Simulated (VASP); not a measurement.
# KEu3 (Pm-3m) in VASP: settings compared, part 2 of 2

VASP 6.6.1. Earlier steps stand in the parts before.

## Step 3: Single point, RPBE, collinear spin, ferromagnetic start

Contents of INCAR:

```
SYSTEM = KEu3
  PREC = Accurate
  ENCUT = 520
  EDIFF = 1E-6
  ISMEAR = -1
  SIGMA = 0.15
  LREAL = .FALSE.
  LASPH = .TRUE.
  NELM = 150
  ALGO = Normal
  ISIF = 2
  LWAVE = .FALSE.
  LCHARG = .FALSE.
  ISPIN = 2
  MAGMOM = 0 7 7 7
  LORBIT = 11
  LMAXMIX = 6
  GGA = RP
  NBANDS = 42
```

Contents of KPOINTS:

```
Automatic mesh
0
G
  4 4 4
  0 0 0
```

Contents of POSCAR:

```
KEu3
1.0
    5.8850400000      0.0000000000      0.0000000000
    0.0000000000      5.8850400000      0.0000000000
    0.0000000000      0.0000000000      5.8850400000
K Eu
1 3
Direct
    0.0000000000      0.0000000000      0.0000000000
    0.0000000000      0.5000000000      0.5000000000
    0.5000000000      0.0000000000      0.5000000000
    0.5000000000      0.5000000000      0.0000000000
```

Potentials or basis: VASP PAW PBE potentials, release 64 (K_sv, Eu).

On the command line:

```console
$ cat potpaw_PBE.64/K_sv/POTCAR potpaw_PBE.64/Eu/POTCAR > POTCAR
$ mpirun -np 1 vasp_std > vasp.out
```

OUTCAR:

```text
SYSTEM = KEu3
   PREC = Accurate
   ENCUT = 520
   EDIFF = 1E-6
   ISMEAR = -1
   LREAL = .FALSE.
   LASPH = .TRUE.
   NELM = 150
   ISIF = 2
   ISPIN = 2
   LORBIT = 11
   GGA = RP

 ion  position               nearest neighbor table
   1  0.000  0.000  0.000-
   2  0.000  0.500  0.500-
   3  0.500  0.000  0.500-
   4  0.500  0.500  0.000-

  LATTYP: Found a simple cubic cell.
 ALAT       =     5.8850400000

  Lattice vectors:

 A1 = (   5.8850400000,   0.0000000000,   0.0000000000)
 A2 = (   0.0000000000,   5.8850400000,   0.0000000000)
 A3 = (   0.0000000000,   0.0000000000,   5.8850400000)

Analysis of symmetry for initial positions (statically):
=====================================================================
 Subroutine PRICEL returns:
 Original cell was already a primitive cell.

 Routine SETGRP: Setting up the symmetry group for a
 simple cubic supercell.

 Subroutine GETGRP returns: Found 48 space group operations
 (whereof 48 operations were pure point group operations)
 out of a pool of 48 trial point group operations.

The static configuration has the point symmetry O_h .

Analysis of symmetry for dynamics (positions and initial velocities):
=====================================================================
 Subroutine PRICEL returns:
 Original cell was already a primitive cell.

 Routine SETGRP: Setting up the symmetry group for a
 simple cubic supercell.

 Subroutine GETGRP returns: Found 48 space group operations
[... 147 lines left out ...]
  ---------------------------------------------------
  ext. energy  EPLUGINS =         0.00000000
  ---------------------------------------------------
  free energy    TOTEN  =       -34.17412043 eV

  energy without entropy =      -33.69780030  energy(sigma->0) =      -33.93596037

 E-fermi :   1.3891     XC(G=0):  -7.6048

 val. band max:        1.3758662299   @ k =   0.2500   0.2500   0.0000
 cond. band min:       1.4357278612   @ k =   0.5000   0.5000   0.2500
 fundamental gap:      0.0598616313
 Fermi energy:         1.3890625512

 spin component 1

 k-point     1 :       0.0000    0.0000    0.0000
  band No.  band energies     occupation
      1     -40.6878      1.00000
      2     -40.6750      1.00000
      3     -40.6750      1.00000
      4     -29.8264      1.00000
      5     -19.5286      1.00000
      6     -19.5286      1.00000
[... 439 lines left out ...]
     41       0.7727      0.98384
     42       1.3746      0.52415
 Fermi energy:         1.3890625512

 spin component 2

 k-point     1 :       0.0000    0.0000    0.0000
  band No.  band energies     occupation
      1     -37.4698      1.00000
      2     -37.4525      1.00000
      3     -37.4525      1.00000
      4     -29.8121      1.00000
      5     -17.2308      1.00000
      6     -17.2308      1.00000
[... 439 lines left out ...]
     41       5.4779      0.00000
     42       5.6191      0.00000

------------------------ aborting loop because EDIFF is reached ----------------------------------------

  FORCE on cell =-STRESS in cart. coord.  units (eV):
  Direction    XX          YY          ZZ          XY          YZ          ZX
  --------------------------------------------------------------------------------------
  -------------------------------------------------------------------------------------
  Total        0.5796628      0.5796628      0.5796628     -0.0000000      0.0000000      0.0000000
  in kB        4.5565669      4.5565669      4.5565669     -0.0000000      0.0000000      0.0000000
  external PRESSURE =       4.5565669 kB  Pullay stress =       0.0000000 kB

 VOLUME and BASIS-vectors are now :
 -----------------------------------------------------------------------------
  energy-cutoff  :      520.00
  volume of cell :      203.82
      direct lattice vectors                 reciprocal lattice vectors
     5.885040000  0.000000000  0.000000000     0.169922379  0.000000000  0.000000000
     0.000000000  5.885040000  0.000000000     0.000000000  0.169922379  0.000000000
     0.000000000  0.000000000  5.885040000     0.000000000  0.000000000  0.169922379

 POSITION                                       TOTAL-FORCE (eV/Angst)
 -----------------------------------------------------------------------------------
      0.00000      0.00000      0.00000         0.000000      0.000000      0.000000
      0.00000      2.94252      2.94252         0.000000      0.000000      0.000000
      2.94252      0.00000      2.94252         0.000000      0.000000      0.000000
      2.94252      2.94252      0.00000         0.000000      0.000000      0.000000
 -----------------------------------------------------------------------------------
    total drift:                                0.000000     -0.000000     -0.000000

  FREE ENERGIE OF THE ION-ELECTRON SYSTEM (eV)
  ---------------------------------------------------
  free  energy   TOTEN  =       -34.1741204279 eV

  energy  without entropy=      -33.6978003040  energy(sigma->0) =      -33.93596037

 total charge

# of ion       s       p       d       f       tot
--------------------------------------------------
    1        1.992   5.589   0.025   0.000   7.605
    2        2.083   5.746   0.213   6.697  14.739
    3        2.083   5.746   0.213   6.697  14.739
    4        2.083   5.746   0.213   6.697  14.739
--------------------------------------------------
tot          8.242  22.827   0.663  20.092  51.823

 magnetization (x)

# of ion       s       p       d       f       tot
--------------------------------------------------
    1        0.002   0.006   0.005   0.000   0.013
    2       -0.000  -0.106   0.114   6.696   6.704
    3       -0.000  -0.106   0.114   6.696   6.704
    4       -0.000  -0.106   0.114   6.696   6.704
--------------------------------------------------
tot          0.001  -0.310   0.346  20.088  20.125
```

OSZICAR:

```text
N       E                     dE             d eps       ncg     rms          rms(c)
DAV:   1     0.706650048737E+03    0.70665E+03   -0.20076E+04  2052   0.540E+03
DAV:   2     0.233015664890E+03   -0.47363E+03   -0.41041E+03  2560   0.652E+02
DAV:   3     0.156787453664E+02   -0.21734E+03   -0.21275E+03  2452   0.355E+02
[... lines left out ...]
DAV: 102    -0.341741151310E+02   -0.11613E-05   -0.11637E-05  1116   0.592E-03    0.141E-03
DAV: 103    -0.341741162612E+02   -0.11302E-05   -0.11265E-05  1116   0.475E-03    0.158E-03
DAV: 104    -0.341741173507E+02   -0.10895E-05   -0.10914E-05  1116   0.551E-03    0.158E-03
DAV: 105    -0.341741184126E+02   -0.10619E-05   -0.10597E-05  1116   0.443E-03    0.172E-03
DAV: 106    -0.341741194386E+02   -0.10260E-05   -0.10219E-05  1116   0.523E-03    0.184E-03
DAV: 107    -0.341741204279E+02   -0.98934E-06   -0.98710E-06  1116   0.404E-03
   1 F= -.34174120E+02 E0= -.33935960E+02  d E =-.476320E+00  mag=    22.2019
```

stdout:

```text
POSCAR found type information on POSCAR K Eu
 POSCAR found :  2 types and       4 ions
 scaLAPACK will be used
 -----------------------------------------------------------------------------
[... 28 lines left out ...]
|     a few unoccupied bands to accelerate the convergence of                 |
|     molecular-dynamics runs (even for insulators or semiconductors),        |
|     since the presence of unoccupied bands improves wavefunction            |
|     prediction and helps to suppress 'band-crossings'.                      |
|                                                                             |
 -----------------------------------------------------------------------------
```

It took 23 min on 1 thread of Intel Xeon Platinum 8259CL at 2.50GHz (Skylake/Cascade Lake), shared host; peak memory 0.47 GiB.

What came out:

* Free energy: -34.1741 eV
* Pressure: 0.5 GPa
* Net moment: 22.20 μB per cell
* Site moments: K +0.01; Eu +6.70 μB
* Valence electrons inside the program's atomic spheres: K 7.61; Eu 14.74

Levels at points of the mesh, in eV from the Fermi level:
Spin up:
```
           k point  band 39  band 40  band 41  band 42
(0.00, 0.00, 0.00)    -0.64    -0.64    -0.64    -0.09
(0.50, 0.00, 0.00)    -0.64    -0.38     0.19     0.34
(0.50, 0.50, 0.00)    -0.65    -0.63    -0.62     0.26
(0.50, 0.50, 0.50)    -0.62    -0.62    -0.62    -0.01
```
Spin down:
```
           k point  band 17  band 18  band 19  band 20  band 21  band 22
(0.00, 0.00, 0.00)    -3.19    -0.34    -0.18    -0.18     0.73     0.73
(0.50, 0.00, 0.00)    -2.00    -1.63     0.30     0.74     1.08     1.08
(0.50, 0.50, 0.00)    -0.88    -0.88    -0.72    -0.33     1.15     1.22
(0.50, 0.50, 0.50)    -0.69    -0.69    -0.69    -0.36     0.86     0.88
```

Caveat: the highest band isn't always empty, so the run may have too few bands; the PAW data sets were made with another functional, which shifts forces and pressure a little; spin-orbit coupling is left out, which moves the levels of the heavy elements; semilocal functionals describe open f shells poorly, which spoils levels, moments and volumes. The state reached can hang on the start; a lower one may exist.

Checking the settings:

The output of the VASP run above holds a warning:

```
Your highest band is occupied at some k-points! Unless you are
performing a calculation for an insulator or semiconductor, without
unoccupied bands, you have included TOO FEW BANDS!! Please increase
the parameter NBANDS in file INCAR to ensure that the highest band
is unoccupied at all k-points. It is always recommended to include
a few unoccupied bands to accelerate the convergence of
molecular-dynamics runs (even for insulators or semiconductors),
since the presence of unoccupied bands improves wavefunction
prediction and helps to suppress 'band-crossings'.
```

With 42 bands the highest one wasn't always empty. A run without an empty band can't tell whether further states should be occupied, and if they should, its results are off.

The run was repeated with this line in the INCAR, all else as before:

```
NBANDS = 59
```

The warning no longer appears.

|  | first run | second run |
| --- | --- | --- |
| energy per atom, σ → 0 (eV) | -8.4840 | -8.4807 |
| size of the cell's net moment (μB) | 22.20 | 22.82 |

With the change the net moment rises by 0.62 μB and the energy per atom rises by 0.0033 eV. As far as this setting goes, the second run's values are the better ones. The other settings and the input cell are as before, and weren't tested.

Both runs used VASP 6.6.1, the later one in a build with local bug fixes that don't change this comparison. The second took 6.3 min on one core of an Intel Xeon 6975P-C, on a shared host.
